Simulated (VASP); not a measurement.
# BeSn with PBE + D4: from relaxation to properties

Aim: relax BeSn, then compute properties on the relaxed cell. The steps: first try, full relaxation (PBE + D4), second relaxation, density, ELF and potential (PBE + D4), band structure (PBE + D4), total and projected DOS (PBE + D4) and band structure (PBE + D4 + SOC). The cell is invented: it takes the structure of a Materials Project entry for MgZr (space group 123 there), with all of its atoms replaced by other elements, volume scaled by an estimate. It may not be a known or stable phase.

Main program and level: VASP 6.6.1; PBE with D4; plane waves and PAW (Sn_d, Be), in the first sound run; inputs show where later runs differ.

The structure was built from a prototype and need not be the compound's stable phase.

## Step 1: Set-up

Before any relaxation, the start is as follows. The structure is tetragonal, space group P4/mmm (No. 123). Conventional cell: a = 2.828 Å, b = 2.828 Å, c = 3.996 Å, α = 90.00°, β = 90.00°, γ = 90.00°. Sn has 8 Be at 2.83 Å and 4 Sn at 2.83 Å nearest. Nearest to Be lie 8 Sn at 2.83 Å and 4 Be at 2.83 Å. It derives from MgZr. It takes the structure of a Materials Project entry for MgZr (space group 123 there), with all of its atoms replaced by other elements, volume scaled by an estimate. Farther neighbours are not listed.

As a file:

```xyz
2
Lattice="2.8281 0.0000 0.0000 0.0000 2.8281 0.0000 0.0000 0.0000 3.9963" Properties=species:S:1:pos:R:3 pbc="T T T"
Sn    1.4141    1.4141    1.9981
Be    0.0000    0.0000    0.0000
```

## Step 2: First try

This run is made with a changed input; what comes of it follows.

The input, INCAR:

```
SYSTEM = BeSn
PREC = Accurate
ENCUT = 400
EDIFF = 1E-06
NELM = 60
ISMEAR = -1
SIGMA = 0.05
LREAL = .FALSE.
ALGO = Normal
GGA = PE
IVDW = 13
LORBIT = 11
LWAVE = .FALSE.
LCHARG = .FALSE.
IBRION = 2
NSW = 3
ISIF = 3
EDIFFG = -0.01
```

The input, POSCAR:

```
BeSn
1.0
    2.8281090000      0.0000000000      0.0000000000
    0.0000000000      2.8281090000      0.0000000000
    0.0000000000      0.0000000000      3.9962540000
Sn Be
1 1
Direct
    0.5000000000      0.5000000000      0.5000000000
    0.0000000000      0.0000000000      0.0000000000
```

The input, KPOINTS:

```
Automatic mesh
0
Gamma
8 8 6
0 0 0
```

Potentials, in the order of the species: Sn_d and Be (PBE family, release 64).

On the command line:

```bash
$ mpirun -np 1 vasp_std
```

Output:

```text
[banner, memory and clock lines left out]
running    1 mpi-ranks, on    1 nodes
[...]
LDA part: xc-table for (Slater+PW92), standard interpolation
 POSCAR, INCAR and KPOINTS ok, starting setup
[...]
entering main loop
       N       E                     dE             d eps       ncg     rms          rms(c)
DAV:   1     0.769447734545E+02    0.76945E+02   -0.76857E+03  1480   0.171E+03
DAV:   2    -0.108663485383E+01   -0.78031E+02   -0.75338E+02  1480   0.327E+02
DAV:   3    -0.586733861793E+01   -0.47807E+01   -0.46977E+01  1764   0.784E+01
DAV:   4    -0.596848889923E+01   -0.10115E+00   -0.99418E-01  1680   0.124E+01
[...]
DAV:  10    -0.589705487348E+01    0.86550E-05   -0.26934E-05  1860   0.912E-02    0.958E-03
DAV:  11    -0.589705351893E+01    0.13546E-05   -0.27567E-06  1704   0.201E-02    0.387E-03
DAV:  12    -0.589705347768E+01    0.41253E-07   -0.18172E-07   888   0.628E-03
   1 F= -.64853829E+01 E0= -.64802063E+01  d E =-.648538E+01
[...]
N       E                     dE             d eps       ncg     rms          rms(c)
DAV:   1    -0.193782516132E+02   -0.13481E+02   -0.43232E+02  1832   0.580E+02    0.191E+01
DAV:   2    -0.895112682184E+01    0.10427E+02   -0.24290E+01  1748   0.776E+01    0.917E+00
DAV:   3    -0.617642114338E+01    0.27747E+01   -0.11549E+01  2092   0.506E+01    0.939E-01
DAV:   4    -0.606499292690E+01    0.11143E+00   -0.36377E-01  1704   0.930E+00    0.490E-01
DAV:   5    -0.604081221463E+01    0.24181E-01   -0.18164E-02  2080   0.211E+00    0.262E-01
DAV:   6    -0.603317625958E+01    0.76360E-02   -0.11522E-02  1656   0.198E+00    0.571E-02
DAV:   7    -0.603314284824E+01    0.33411E-04   -0.41179E-04  2052   0.318E-01    0.206E-02
DAV:   8    -0.603312181374E+01    0.21035E-04   -0.21030E-05  2104   0.663E-02    0.293E-03
DAV:   9    -0.603312207167E+01   -0.25793E-06   -0.98621E-07  1024   0.152E-02
   2 F= -.65433384E+01 E0= -.65381197E+01  d E =-.579555E-01
 trial-energy change:   -0.057955  1 .order   -0.476002   -1.715734    0.763729
 step:   0.4424(harm=  0.6920)  dis= 0.00000  next Energy=    -6.828722 (dE=-0.343E+00)
[...]
N       E                     dE             d eps       ncg     rms          rms(c)
DAV:   1    -0.107459491056E+02   -0.47128E+01   -0.82558E+01  1756   0.145E+02    0.122E+01
DAV:   2    -0.690187208392E+01    0.38441E+01   -0.92278E+00  1712   0.702E+01    0.498E+00
DAV:   3    -0.621063630633E+01    0.69124E+00   -0.14573E+00  1932   0.239E+01    0.115E+00
DAV:   4    -0.616708079622E+01    0.43556E-01   -0.71288E-02  2132   0.302E+00    0.370E-01
DAV:   5    -0.615999466062E+01    0.70861E-02   -0.81387E-03  1536   0.119E+00    0.895E-02
DAV:   6    -0.615986464933E+01    0.13001E-03   -0.56311E-04  2208   0.332E-01    0.419E-02
DAV:   7    -0.615986323118E+01    0.14181E-05   -0.30899E-05  1580   0.879E-02    0.722E-03
DAV:   8    -0.615986394536E+01   -0.71418E-06   -0.21522E-06  1516   0.186E-02
   3 F= -.67570680E+01 E0= -.67514793E+01  d E =-.271685E+00
[...]
opt :   0.4336  next Energy=    -6.757169 (dE=-0.272E+00)
```

Run time: 12 s. Hardware: 1 MPI rank of Intel Xeon 6975P-C (Granite Rapids), shared host; peak memory 0.14 GiB.

Lines that name or quote the potential files are left out of all logs, and their timing lines are given in words.

OUTCAR, selected parts (step 2):

```text
 k-point     1 :       0.0000    0.0000    0.0000
  band No.  band energies     occupation
    ...
      4     -13.7025      2.00000
      5     -13.6808      2.00000
      6      -3.7366      2.00000
      7       4.8848      2.00000
      8       7.2921      1.99985
      9      11.3979      0.00000
     10      11.3979      0.00000
     11      15.6059      0.00000
     12      16.2212      0.00000

  DFT-D4 for vdW energy calculation

  Edisp (eV):   -0.59720

  Total       0.27776     0.27776    -2.14874     0.00000     0.00000     0.00000
  in kB      12.08736    12.08736   -93.50705     0.00000     0.00000     0.00000
  external pressure =      -23.11 kB  Pullay stress =        0.00 kB

 POSITION                                       TOTAL-FORCE (eV/Angst)
 -----------------------------------------------------------------------------------
      1.50137      1.50137      2.04166         0.000000      0.000000      0.000000
      0.00000      0.00000      0.00000        -0.000000      0.000000      0.000000
 -----------------------------------------------------------------------------------
    total drift:                                0.000000     -0.000000     -0.000000

  FREE ENERGIE OF THE ION-ELECTRON SYSTEM (eV)
  ---------------------------------------------------
  free  energy   TOTEN  =        -6.7570679648 eV

  energy  without entropy=       -6.7458905750  energy(sigma->0) =       -6.75147927

[... 19 further parts left out ...]
[key lines of the parts left out:]
E-fermi :   7.7672
```

CONTCAR:

```
BeSn
   1.00000000000000
     3.0027449382056197    0.0000000000000000    0.0000000000000000
     0.0000000000000000    3.0027449382056197   -0.0000000000000000
    -0.0000000000000000    0.0000000000000000    4.0833255260945638
  Sn              Be
     1     1
Direct
     0.5000000000000000    0.5000000000000000    0.5000000000000000
     0.0000000000000000    0.0000000000000000    0.0000000000000000
```

The relaxation used up its NSW steps before forces and stress met EDIFFG.

The fault in the input: too few ionic steps (NSW = "3"). Raise NSW.

## Step 3: Full relaxation (PBE + D4)

Properties are meant for the cell that this level of theory prefers, so cell and atoms are relaxed first (ISIF = 3) until forces and stress are small; EDIFFG sets the threshold.

Changes to INCAR since step 2:

```diff
@@ -4,3 +4,3 @@
 EDIFF = 1E-06
-NELM = 60
+NELM = 100
 ISMEAR = -1
@@ -15,3 +15,3 @@
 IBRION = 2
-NSW = 3
+NSW = 60
 ISIF = 3
```

POSCAR is that of step 2.

KPOINTS is that of step 2.

On the command line:

```bash
$ mpirun -np 1 vasp_std
```

Output:

```text
[... set-up lines as in an earlier step ...]
 entering main loop
       N       E                     dE             d eps       ncg     rms          rms(c)
[... 12 cycles as in an earlier step ...]
   1 F= -.64853829E+01 E0= -.64802063E+01  d E =-.648538E+01
 curvature:   0.00 expect dE= 0.000E+00 dE for cont linesearch  0.000E+00
 trial: gam= 0.00000 g(F)=  0.000E+00 g(S)=  0.172E+01 ort = 0.000E+00 (trialstep = 0.100E+01)
 search vector abs. value=  0.172E+01
 bond charge predicted
       N       E                     dE             d eps       ncg     rms          rms(c)
[... 9 cycles as in an earlier step ...]
   2 F= -.65433384E+01 E0= -.65381197E+01  d E =-.579555E-01
[... from here on, the cycles between the ionic steps are left out ...]
   3 F= -.67570680E+01 E0= -.67514793E+01  d E =-.271685E+00
   4 F= -.67572677E+01 E0= -.67517564E+01  d E =-.271885E+00
   5 F= -.68589424E+01 E0= -.68563884E+01  d E =-.101675E+00
[...]
|     Your highest band is occupied at some k-points! Unless you are          |
   6 F= -.68686819E+01 E0= -.68656891E+01  d E =-.111414E+00
[...]
|     Your highest band is occupied at some k-points! Unless you are          |
   7 F= -.68941043E+01 E0= -.68909206E+01  d E =-.136837E+00
   8 F= -.68941734E+01 E0= -.68911941E+01  d E =-.136906E+00
   9 F= -.68890073E+01 E0= -.68873539E+01  d E =-.131740E+00
  10 F= -.68942260E+01 E0= -.68914951E+01  d E =-.136958E+00
  11 F= -.68940157E+01 E0= -.68918831E+01  d E =-.136748E+00
  12 F= -.68942054E+01 E0= -.68917537E+01  d E =-.136938E+00
  13 F= -.68943973E+01 E0= -.68917266E+01  d E =-.191938E-03
  14 F= -.68944498E+01 E0= -.68918513E+01  d E =-.244434E-03
  15 F= -.68944680E+01 E0= -.68917961E+01  d E =-.182581E-04
 ZBRENT: can't locate minimum, use default step
 trial-energy change:   -0.000018  1 .order   -0.000021   -0.000022   -0.000020
 step:   4.6922(harm= 18.5741)  dis= 0.00000  next Energy=    -6.894622 (dE=-0.172E-03)
 bond charge predicted
       N       E                     dE             d eps       ncg     rms          rms(c)
DAV:   1    -0.627007507293E+01   -0.11231E-02   -0.17925E-02  1712   0.153E+00    0.130E-01
DAV:   2    -0.626957410274E+01    0.50097E-03   -0.71825E-04  1880   0.421E-01    0.782E-02
DAV:   3    -0.626936302358E+01    0.21108E-03   -0.40504E-04  1880   0.313E-01    0.134E-02
DAV:   4    -0.626935832361E+01    0.47000E-05   -0.45542E-05  1648   0.847E-02    0.551E-03
DAV:   5    -0.626935775879E+01    0.56481E-06   -0.18584E-06  1280   0.236E-02
 -----------------------------------------------------------------------------
|                                                                             |
|               ----> ADVICE to this user running VASP <----                  |
|                                                                             |
|     Your highest band is occupied at some k-points! Unless you are          |
|     performing a calculation for an insulator or semiconductor, without     |
|     unoccupied bands, you have included TOO FEW BANDS!! Please increase     |
|     the parameter NBANDS in file INCAR to ensure that the highest band      |
|     is unoccupied at all k-points. It is always recommended to include      |
|     a few unoccupied bands to accelerate the convergence of                 |
|     molecular-dynamics runs (even for insulators or semiconductors),        |
|     since the presence of unoccupied bands improves wavefunction            |
|     prediction and helps to suppress 'band-crossings'.                      |
|                                                                             |
 -----------------------------------------------------------------------------

  16 F= -.68944933E+01 E0= -.68916068E+01  d E =-.435059E-04
 curvature:  -3.45 expect dE=-0.749E-06 dE for cont linesearch -0.736E-06
 trial: gam=-0.09663 g(F)=  0.235E-62 g(S)=  0.217E-06 ort = 0.201E-05 (trialstep = 0.188E+01)
 search vector abs. value=  0.566E-08
 reached required accuracy - stopping structural energy minimisation
```

It took 44 s on 1 MPI rank; peak memory 0.13 GiB.

OUTCAR, selected parts (step 3):

```text
The static configuration has the point symmetry D_4h.

 Found     60 irreducible k-points:

   NELECT =      16.0000    total number of electrons

 E-fermi :   8.2280

 k-point     1 :       0.0000    0.0000    0.0000
  band No.  band energies     occupation
    ...
      3     -13.1748      2.00000
      4     -13.1748      2.00000
      5     -13.1600      2.00000
      6      -3.3852      2.00000
      7       7.2892      2.00000
      8      10.3070      0.00000
      9      10.3070      0.00000
     10      10.6765      0.00000
     11      14.7541      0.00000
     12      14.7650      0.00000

 k-point     2 :       0.1250    0.0000    0.0000
  band No.  band energies     occupation
    ...
      3     -13.1902      2.00000
      4     -13.1734      2.00000
      5     -13.1732      2.00000
      6      -3.1502      2.00000
      7       7.5609      2.00000
      8       8.4072      0.05402
      9      10.5686      0.00000
     10      10.8612      0.00000
     11      14.9141      0.00000
     12      16.6887      0.00000

  DFT-D4 for vdW energy calculation

  Edisp (eV):   -0.62514

  Total      -0.00065    -0.00065     0.00285     0.00000    -0.00000     0.00000
  in kB      -0.02991    -0.02991     0.13043     0.00000    -0.00000     0.00000
  external pressure =        0.02 kB  Pullay stress =        0.00 kB

  energy-cutoff  :      400.00
  volume of cell :       35.07
      direct lattice vectors                 reciprocal lattice vectors
     3.135914380 -0.000000000 -0.000000000     0.318886257  0.000000000  0.000000000
    -0.000000000  3.135914380 -0.000000000     0.000000000  0.318886257  0.000000000
    -0.000000000 -0.000000000  3.565936994     0.000000000  0.000000000  0.280431203

 POSITION                                       TOTAL-FORCE (eV/Angst)
 -----------------------------------------------------------------------------------
      1.56796      1.56796      1.78297         0.000000      0.000000      0.000000
     -0.00000     -0.00000      0.00000        -0.000000     -0.000000      0.000000
 -----------------------------------------------------------------------------------
    total drift:                                0.000000     -0.000000     -0.000000

  FREE ENERGIE OF THE ION-ELECTRON SYSTEM (eV)
  ---------------------------------------------------
  free  energy   TOTEN  =        -6.8944932910 eV

  energy  without entropy=       -6.8887202489  energy(sigma->0) =       -6.89160677

 reached required accuracy - stopping structural energy minimisation

 total charge
# of ion       s       p       d       tot
------------------------------------------
    1        1.237   1.041  10.025  12.303
    2        0.412   0.386   0.000   0.799
--------------------------------------------------
tot          1.649   1.427  10.025  13.101

[... 7 parts as in an earlier step ...]

[... 5 further parts left out ...]
```

The run converged; its settings lie outside those of the reference runs, so its numbers are set aside.

The fault: the highest band is occupied at some k-points, so NBANDS is too small.

## A check: too few bands

The log of the cell relaxation in step 3 has this warning:

```text
 -----------------------------------------------------------------------------
|                                                                             |
|           W    W    AA    RRRRR   N    N  II  N    N   GGGG   !!!           |
|           W    W   A  A   R    R  NN   N  II  NN   N  G    G  !!!           |
|           W    W  A    A  R    R  N N  N  II  N N  N  G       !!!           |
|           W WW W  AAAAAA  RRRRR   N  N N  II  N  N N  G  GGG   !            |
|           WW  WW  A    A  R   R   N   NN  II  N   NN  G    G                |
|           W    W  A    A  R    R  N    N  II  N    N   GGGG   !!!           |
|                                                                             |
|     Your highest band is occupied at some k-points! Unless you are          |
|     performing a calculation for an insulator or semiconductor, without     |
|     unoccupied bands, you have included TOO FEW BANDS!! Please increase     |
|     the parameter NBANDS in file INCAR to ensure that the highest band      |
|     is unoccupied at all k-points. It is always recommended to include      |
|     a few unoccupied bands to accelerate the convergence of                 |
|     molecular-dynamics runs (even for insulators or semiconductors),        |
|     since the presence of unoccupied bands improves wavefunction            |
|     prediction and helps to suppress 'band-crossings'.                      |
|                                                                             |
 -----------------------------------------------------------------------------
```

With 12 bands, the top one holds electrons at some k points. With no empty band above it, the run can't tell whether further states should hold some too. If they should, the Fermi level and all that follows from it are off.

The rerun has more bands. Changes to INCAR:

```diff
+KPAR = 2
+NBANDS = 32
```

KPAR shares the k points among the ranks. Started by `mpirun -np 2 vasp_std`, it ends with:

```text
DAV:   4    -0.626901025392E+01    0.14052E-04   -0.13462E-05  4248   0.216E-02    0.446E-03
DAV:   5    -0.626900753742E+01    0.27165E-05   -0.84845E-07  4976   0.392E-03    0.142E-03
DAV:   6    -0.626900709204E+01    0.44538E-06   -0.11503E-07  2336   0.276E-03
  11 F= -.68944782E+01 E0= -.68917494E+01  d E =-.266951E-03
 curvature:  -0.42 expect dE=-0.198E-05 dE for cont linesearch -0.549E-07
 trial: gam=-0.00120 g(F)=  0.778E-59 g(S)=  0.467E-05 ort = 0.930E-05 (trialstep = 0.116E+01)
 search vector abs. value=  0.465E-05
 reached required accuracy - stopping structural energy minimisation
```

The runs of the test:

| run | bands | energy (eV) | Fermi energy (eV) | volume (Å³/atom) | wall time |
| --- | --- | --- | --- | --- | --- |
| first run | 12 | -6.8916 | 8.228 | 17.534 | 44 s |
| the same again | 12 | -6.8916 | 8.228 | 17.534 | 54 s |
| test | 24 | -6.8917 | 8.234 | 17.526 | 82 s |
| rerun | 32 | -6.8917 | 8.238 | 17.523 | 99 s |

The last step of the series changes these results by at most 0.004 eV and 0.003 Å³/atom, which is about how well the rerun is converged in this setting. The warning on the bands is gone from the rerun's log. The first run was on 1 MPI rank of Intel Xeon 6975P-C (Granite Rapids), shared host. The new runs used another build of VASP 6.6.1, on 2 MPI ranks of AMD EPYC (Zen 3) in a virtual machine, shared host.

The Fermi energy goes from 8.228 to 8.238 eV and the volume goes from 17.534 to 17.523 Å³/atom (-0.1 %). The other numbers above are still those of the first settings.

[end of part 1 of 4]

[Lines on the potential files, build, host, timing and source positions are cut from VASP's logs without a mark.]

[Logs are printed without paths, hosts, clocks, repeated set-up lines and the standing remarks that a program may print on its own settings, such as how far it seeks lower states.]

[Hosts, paths, dates, database ids (printed as entryN), source tags and the programs' standing remarks are cut or masked in the printed files.]

[In band tables of VASP the shares of atoms and orbitals are scaled to a sum of 1 inside the atoms' spheres.]
